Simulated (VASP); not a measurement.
**Which magnetic order does CeB2C2 take?**

Wanted: the lowest of several collinear orders of CeB2C2. The start is a cell from a database of measured crystal structures.

Main program and level: VASP 6.6.1; PBEsol, DFT+U (Ce f 6 eV), spin-polarised, from moments of both signs; plane waves and PAW (Ce, B, C).

### Step 1. Starting point

The structure is tetragonal, space group P4/mbm (No. 127). Conventional cell: a = 5.396 Å, b = 5.396 Å, c = 3.844 Å, α = 90.00°, β = 90.00°, γ = 90.00°. Ce has 8 C at 2.79 Å and 8 B at 2.84 Å nearest. Nearest to B lie 3 C at 1.53 to 1.62 Å and 1 B at 2.12 Å and 4 Ce at 2.84 Å. C has 3 B at 1.53 to 1.62 Å and 1 C at 2.44 Å and 4 Ce at 2.79 Å nearest. Farther neighbours are not listed.

As a file:

```cif
data_structure
_symmetry_space_group_name_H-M 'P 1'
_symmetry_Int_Tables_number 1
_cell_length_a 5.3958
_cell_length_b 5.3958
_cell_length_c 3.8442
_cell_angle_alpha 90.000
_cell_angle_beta 90.000
_cell_angle_gamma 90.000
_cell_volume 111.92
loop_
_atom_site_label
_atom_site_type_symbol
_atom_site_fract_x
_atom_site_fract_y
_atom_site_fract_z
_atom_site_occupancy
Ce1 Ce 0.00000 0.00000 0.00000 1
Ce2 Ce 0.50000 0.50000 0.00000 1
B3 B 0.36100 0.86100 0.50000 1
B4 B 0.13900 0.36100 0.50000 1
B5 B 0.63900 0.13900 0.50000 1
B6 B 0.86100 0.63900 0.50000 1
C7 C 0.16000 0.66000 0.50000 1
C8 C 0.34000 0.16000 0.50000 1
C9 C 0.84000 0.34000 0.50000 1
C10 C 0.66000 0.84000 0.50000 1
```

### Step 2. Magnetic order, 10 atoms

Each run starts from other signs of the moments at the same geometry and cutoff; gentle mixing helps it keep them. Any wave vector in a name is a fraction of the reciprocal vectors of the first cell as typed.

Contents of INCAR:

```
SYSTEM = CeB2C2
PREC = Normal
ENCUT = 480
EDIFF = 1E-06
NELM = 150
ISMEAR = -1
SIGMA = 0.1
LREAL = .FALSE.
ALGO = Normal
GGA = PS
NBANDS = 38
ISPIN = 2
MAGMOM = 1 1 0 0 0 0 0 0 0 0
LDAU = .TRUE.
LDAUTYPE = 2
LDAUL = 3 -1 -1
LDAUU = 6 0 0
LDAUJ = 0 0 0
LDAUPRINT = 1
LASPH = .TRUE.
LMAXMIX = 6
AMIX = 0.2
BMIX = 1E-04
AMIX_MAG = 0.8
BMIX_MAG = 1E-04
LORBIT = 11
LWAVE = .FALSE.
LCHARG = .TRUE.
KPAR = 4
```

Contents of POSCAR:

```
CeB2C2
1.0
    5.3958000000      0.0000000000      0.0000000000
    0.0000000000      5.3958000000      0.0000000000
    0.0000000000      0.0000000000      3.8442000000
Ce B C
2 4 4
Direct
    0.0000000000      0.0000000000      0.0000000000
    0.5000000000      0.5000000000      0.0000000000
    0.3610000000      0.8610000000      0.5000000000
    0.1390000000      0.3610000000      0.5000000000
    0.6390000000      0.1390000000      0.5000000000
    0.8610000000      0.6390000000      0.5000000000
    0.1600000000      0.6600000000      0.5000000000
    0.3400000000      0.1600000000      0.5000000000
    0.8400000000      0.3400000000      0.5000000000
    0.6600000000      0.8400000000      0.5000000000
```

Contents of KPOINTS:

```
Automatic mesh
0
Gamma
6 6 10
0 0 0
```

Potentials, in the order of the species: Ce, B and C (PBE family, release 64).

On the command line:

```bash
$ mpirun -np 4 vasp_std
```

Output:

```text
[banner, memory and clock lines left out]
running    4 mpi-ranks, on    1 nodes
[...]
|                                                                             |
|               ----> ADVICE to this user running VASP <----                  |
|                                                                             |
|     You enforced a specific xc type in the INCAR file but a different       |
|     [... a line on the potential file left out ...]
|     I HOPE YOU KNOW WHAT YOU ARE DOING!                                     |
|                                                                             |

 LDA part: xc-table for (Slater+PW92), standard interpolation
 POSCAR, INCAR and KPOINTS ok, starting setup
[...]
entering main loop
       N       E                     dE             d eps       ncg     rms          rms(c)
DAV:   1     0.517126358976E+03    0.51713E+03   -0.20116E+04  9120   0.148E+03
DAV:   2     0.181224626004E+02   -0.49900E+03   -0.45304E+03 10750   0.328E+02
DAV:   3    -0.857860468209E+02   -0.10391E+03   -0.10057E+03 13212   0.154E+02
DAV:   4    -0.917775914987E+02   -0.59915E+01   -0.59244E+01 16032   0.411E+01
[...]
DAV:   8    -0.810139301303E+02    0.90519E+00   -0.37120E+00 15966   0.948E+00    0.126E+01
DAV:   9    -0.805603400578E+02    0.45359E+00   -0.13944E+00 15092   0.450E+00    0.122E+01
DAV:  10    -0.805452767110E+02    0.15063E-01   -0.70318E-02 14094   0.135E+00    0.120E+01
[... 130 further cycles ...]
DAV: 141    -0.794949507725E+02    0.13366E-01   -0.15286E-01 14588   0.125E+00    0.639E-01
DAV: 142    -0.794757346237E+02    0.19216E-01   -0.52953E-02 15300   0.702E-01    0.440E-01
DAV: 143    -0.794652137832E+02    0.10521E-01   -0.16215E-02 15726   0.327E-01    0.461E-01
DAV: 144    -0.794604898413E+02    0.47239E-02   -0.71375E-03 15446   0.199E-01    0.605E-01
[...]
DAV: 148    -0.794778988404E+02   -0.50099E-02   -0.95362E-03 14222   0.364E-01    0.101E+00
DAV: 149    -0.794772349004E+02    0.66394E-03   -0.65546E-04 15516   0.105E-01    0.107E+00
DAV: 150    -0.794770556827E+02    0.17922E-03   -0.39821E-05 14412   0.301E-02
|                                                                             |
|           W    W    AA    RRRRR   N    N  II  N    N   GGGG   !!!           |
|           W    W   A  A   R    R  NN   N  II  NN   N  G    G  !!!           |
|           W    W  A    A  R    R  N N  N  II  N N  N  G       !!!           |
|           W WW W  AAAAAA  RRRRR   N  N N  II  N  N N  G  GGG   !            |
|           WW  WW  A    A  R   R   N   NN  II  N   NN  G    G                |
|           W    W  A    A  R    R  N    N  II  N    N   GGGG   !!!           |
|                                                                             |
|     The electronic self-consistency was not achieved in the given           |
|     number of steps (NELM). The forces and other quantities evaluated       |
|     might not be reliable so examine the results carefully. If you find     |
|     spurious results, we suggest increasing NELM, if you were close to      |
|     convergence or switching to a different ALGO or adjusting the           |
|     density mixing parameters otherwise.                                    |
|                                                                             |

   1 F= -.79477056E+02 E0= -.79359887E+02  d E =-.234338E+00  mag=    -0.5509
```

Wall time 7.3 min (4 MPI ranks of Intel Xeon 6975P-C (Granite Rapids), shared host); peak memory 1.7 GiB.

Lines that name or quote the potential files are left out of all logs, and their timing lines are given in words.

OUTCAR, selected parts (step 2):

```text
atom =   1  type =  1  l = 3

 onsite density matrix

spin component  1

  0.0138  0.0000  0.0000  0.0000  0.0013 -0.0000  0.0000
  0.0000  0.1205  0.0000 -0.0000  0.0000 -0.0855  0.0000
  0.0000  0.0000  0.0100 -0.0000  0.0000 -0.0000  0.0013
  0.0000 -0.0000 -0.0000  0.0128  0.0000 -0.0000  0.0000
  0.0013  0.0000  0.0000  0.0000  0.0100 -0.0000 -0.0000
 -0.0000 -0.0855 -0.0000 -0.0000 -0.0000  0.1117  0.0000
  0.0000  0.0000  0.0013  0.0000 -0.0000  0.0000  0.0138

spin component  2

  0.0154  0.0000 -0.0005  0.0000  0.0019 -0.0000  0.0000
  0.0000  0.1069  0.0000 -0.0000  0.0000  0.0983  0.0000
 -0.0005  0.0000  0.0115 -0.0000  0.0000 -0.0000  0.0019
  0.0000 -0.0000 -0.0000  0.1947  0.0000 -0.0000  0.0000
  0.0019  0.0000  0.0000  0.0000  0.0115 -0.0000  0.0005
 -0.0000  0.0983 -0.0000 -0.0000 -0.0000  0.1242  0.0000
  0.0000  0.0000  0.0019  0.0000  0.0005  0.0000  0.0154

 occupancies and eigenvectors

  o =  0.0096  v =  0.0028  0.0000 -0.9553 -0.0000 -0.0074 -0.0000  0.2955  0.0000  0.0000  0.0000  0.0000  0.0000  0.0000  0.0000      0.0000  0.0000  0.0000  0.0000  0.0000  0.0000  0.0000  0.0000  0.0000  0.0000  0.0000  0.0000  0.0000  0.0000
  o =  0.0096  v =  0.2955  0.0000  0.0074  0.0000 -0.9553  0.0000 -0.0028  0.0000  0.0000  0.0000  0.0000  0.0000  0.0000  0.0000      0.0000  0.0000  0.0000  0.0000  0.0000  0.0000  0.0000  0.0000  0.0000  0.0000  0.0000  0.0000  0.0000  0.0000
  o =  0.0107  v =  0.0000  0.0000  0.0000  0.0000  0.0000  0.0000  0.0000 -0.0878  0.0000 -0.9198  0.0000 -0.0173 -0.0000  0.3819      0.0000  0.0000  0.0000  0.0000  0.0000  0.0000  0.0000  0.0000  0.0000  0.0000  0.0000  0.0000  0.0000  0.0000
  o =  0.0107  v =  0.0000  0.0000  0.0000  0.0000  0.0000  0.0000  0.0000  0.3819 -0.0000  0.0173  0.0000 -0.9198  0.0000  0.0878      0.0000  0.0000  0.0000  0.0000  0.0000  0.0000  0.0000  0.0000  0.0000  0.0000  0.0000  0.0000  0.0000  0.0000
  o =  0.0128  v =  0.0000 -0.0000  0.0000 -1.0000  0.0000 -0.0000  0.0000  0.0000  0.0000  0.0000  0.0000  0.0000  0.0000  0.0000      0.0000  0.0000  0.0000  0.0000  0.0000  0.0000  0.0000  0.0000  0.0000  0.0000  0.0000  0.0000  0.0000  0.0000
  o =  0.0142  v = -0.0432 -0.0000  0.2951  0.0000 -0.0139 -0.0000  0.9544  0.0000  0.0000  0.0000  0.0000  0.0000  0.0000  0.0000      0.0000  0.0000  0.0000  0.0000  0.0000  0.0000  0.0000  0.0000  0.0000  0.0000  0.0000  0.0000  0.0000  0.0000
  o =  0.0142  v =  0.9544  0.0000  0.0139  0.0000  0.2951  0.0000  0.0432  0.0000  0.0000  0.0000  0.0000  0.0000  0.0000  0.0000      0.0000  0.0000  0.0000  0.0000  0.0000  0.0000  0.0000  0.0000  0.0000  0.0000  0.0000  0.0000  0.0000  0.0000
[...]
spin component 1
 k-point     1 :       0.0000    0.0000    0.0000
  band No.  band energies     occupation
    ...
     22       5.7174      1.00000
     23       6.1603      1.00000
     24       6.1603      1.00000
     25       6.7784      1.00000
     26       7.6463      0.99258
     27       8.3024      0.15915
     28       8.4704      0.03406
     29       9.2455      0.00002
     30       9.2455      0.00002
     31       9.3289      0.00001
    ...

 k-point     2 :       0.1667    0.0000    0.0000
  band No.  band energies     occupation
    ...
     22       5.8339      1.00000
     23       5.8853      1.00000
     24       6.1965      1.00000
     25       6.9263      0.99999
     26       7.3995      0.99937
     27       8.4404      0.04545
     28       8.5931      0.01023
     29       9.1136      0.00006
     30       9.2941      0.00001
     31       9.3649      0.00000
    ...

  Total       -3.7009762     -3.7009762     -7.5013615      0.0000000      0.0000000      0.0000000
  in kB      -52.9796656    -52.9796656   -107.3823776      0.0000000      0.0000000      0.0000000
  external PRESSURE =     -71.1139029 kB  Pullay stress =       0.0000000 kB

 POSITION                                       TOTAL-FORCE (eV/Angst)
 -----------------------------------------------------------------------------------
      0.00000      0.00000      0.00000         0.000000      0.000000      0.000000
      2.69790      2.69790      0.00000         0.000000      0.000000      0.000000
      1.94788      4.64578      1.92210         0.155761      0.155761      0.000000
      0.75002      1.94788      1.92210        -0.155761      0.155761      0.000000
      3.44792      0.75002      1.92210        -0.155761     -0.155761     -0.000000
      4.64578      3.44792      1.92210         0.155761     -0.155761     -0.000000
      0.86333      3.56123      1.92210         0.044063      0.044063     -0.000000
      1.83457      0.86333      1.92210        -0.044063      0.044063     -0.000000
      4.53247      1.83457      1.92210        -0.044063     -0.044063      0.000000
      3.56123      4.53247      1.92210         0.044063     -0.044063      0.000000
 -----------------------------------------------------------------------------------
    total drift:                               -0.000000      0.000000     -0.000000

  FREE ENERGIE OF THE ION-ELECTRON SYSTEM (eV)
  ---------------------------------------------------
  free  energy   TOTEN  =       -79.4770556827 eV

  energy  without entropy=      -79.2427179084  energy(sigma->0) =      -79.35988680

 magnetization (x)
# of ion       s       p       d       f       tot
--------------------------------------------------
    1       -0.000   0.001  -0.035  -0.281  -0.315
    2       -0.000   0.001  -0.035  -0.281  -0.315
    3       -0.001  -0.005   0.000   0.000  -0.006
    4       -0.001  -0.005   0.000   0.000  -0.006
    5       -0.001  -0.005   0.000   0.000  -0.006
    6       -0.001  -0.005   0.000   0.000  -0.006
    7        0.001   0.009   0.000   0.000   0.010
    8        0.001   0.009   0.000   0.000   0.010
    9        0.001   0.009   0.000   0.000   0.010
   10        0.001   0.009   0.000   0.000   0.010
--------------------------------------------------
tot          0.001   0.019  -0.070  -0.561  -0.612

[... 24 further parts left out ...]
[key lines of the parts left out:]
E-fermi :   8.1359
```

The electronic loop did not meet EDIFF within NELM cycles, so this run is left out of the comparison.

### Getting the failed run to converge

The single point in step 2 didn't reach self-consistency in the 150 steps that NELM allowed. Late in its longest cycle it stood at:

```text
DAV: 148    -0.794778988404E+02   -0.50099E-02   -0.95362E-03 14222   0.364E-01    0.101E+00
DAV: 149    -0.794772349004E+02    0.66394E-03   -0.65546E-04 15516   0.105E-01    0.107E+00
DAV: 150    -0.794770556827E+02    0.17922E-03   -0.39821E-05 14412   0.301E-02
```

VASP says so:

```text
 -----------------------------------------------------------------------------
|                                                                             |
|           W    W    AA    RRRRR   N    N  II  N    N   GGGG   !!!           |
|           W    W   A  A   R    R  NN   N  II  NN   N  G    G  !!!           |
|           W    W  A    A  R    R  N N  N  II  N N  N  G       !!!           |
|           W WW W  AAAAAA  RRRRR   N  N N  II  N  N N  G  GGG   !            |
|           WW  WW  A    A  R   R   N   NN  II  N   NN  G    G                |
|           W    W  A    A  R    R  N    N  II  N    N   GGGG   !!!           |
|                                                                             |
|     The electronic self-consistency was not achieved in the given           |
|     number of steps (NELM). The forces and other quantities evaluated       |
|     might not be reliable so examine the results carefully. If you find     |
|     spurious results, we suggest increasing NELM, if you were close to      |
|     convergence or switching to a different ALGO or adjusting the           |
|     density mixing parameters otherwise.                                    |
|                                                                             |
 -----------------------------------------------------------------------------
```

The new tries, beside the failed run:

| run | outcome | wall time |
| --- | --- | --- |
| first run | not converged after 150 cycles | 7.3 min |
| the same settings | not converged after 150 cycles | 17 min |
| more electronic steps | converged after 199 cycles | 23 min |

The first run was on 4 MPI ranks of Intel Xeon 6975P-C (Granite Rapids), shared host. The new runs used another build of VASP 6.6.1, on 4 MPI ranks of AMD EPYC (Zen 3) in a virtual machine, shared host. The input that worked differs from the first in these lines:

```diff
-NELM = 150
+NELM = 400
```

Started by `mpirun -np 4 vasp_std`, it ends with:

```text
DAV: 197    -0.797784320911E+02   -0.70520E-05   -0.37844E-05 10652   0.282E-02    0.288E-02
DAV: 198    -0.797784306628E+02    0.14283E-05   -0.27326E-05 12232   0.295E-02    0.302E-02
DAV: 199    -0.797784305231E+02    0.13968E-06   -0.28765E-06  8964   0.917E-03
   1 F= -.79778431E+02 E0= -.79676029E+02  d E =-.204804E+00  mag=     0.1490
```

Among its results: energy -79.6760 eV; no gap; pressure -4.78 GPa; moment of the cell 0.149 μB. It met EDIFF with the density's residual, rms(c), still at 0.003, so the density is only roughly settled. The atoms that started with a large moment end with +0.05 and +0.05 μB, so the moments have collapsed. A cycle that is hard to converge can have several self-consistent states close together, and this doesn't show that it found the lowest.

(Continued in part 2 of 3.)

[Lines on the potential files, build, host, timing and source positions are cut from VASP's logs without a mark.]

[Logs are printed without paths, hosts, clocks, repeated set-up lines and the standing remarks that a program may print on its own settings, such as how far it seeks lower states.]

[Hosts, paths, dates, database ids (printed as entryN), source tags and the programs' standing remarks are cut or masked in the printed files.]

[Runs that stopped without an error message from VASP are left out.]

[In band tables of VASP the shares of atoms and orbitals are scaled to a sum of 1 inside the atoms' spheres.]
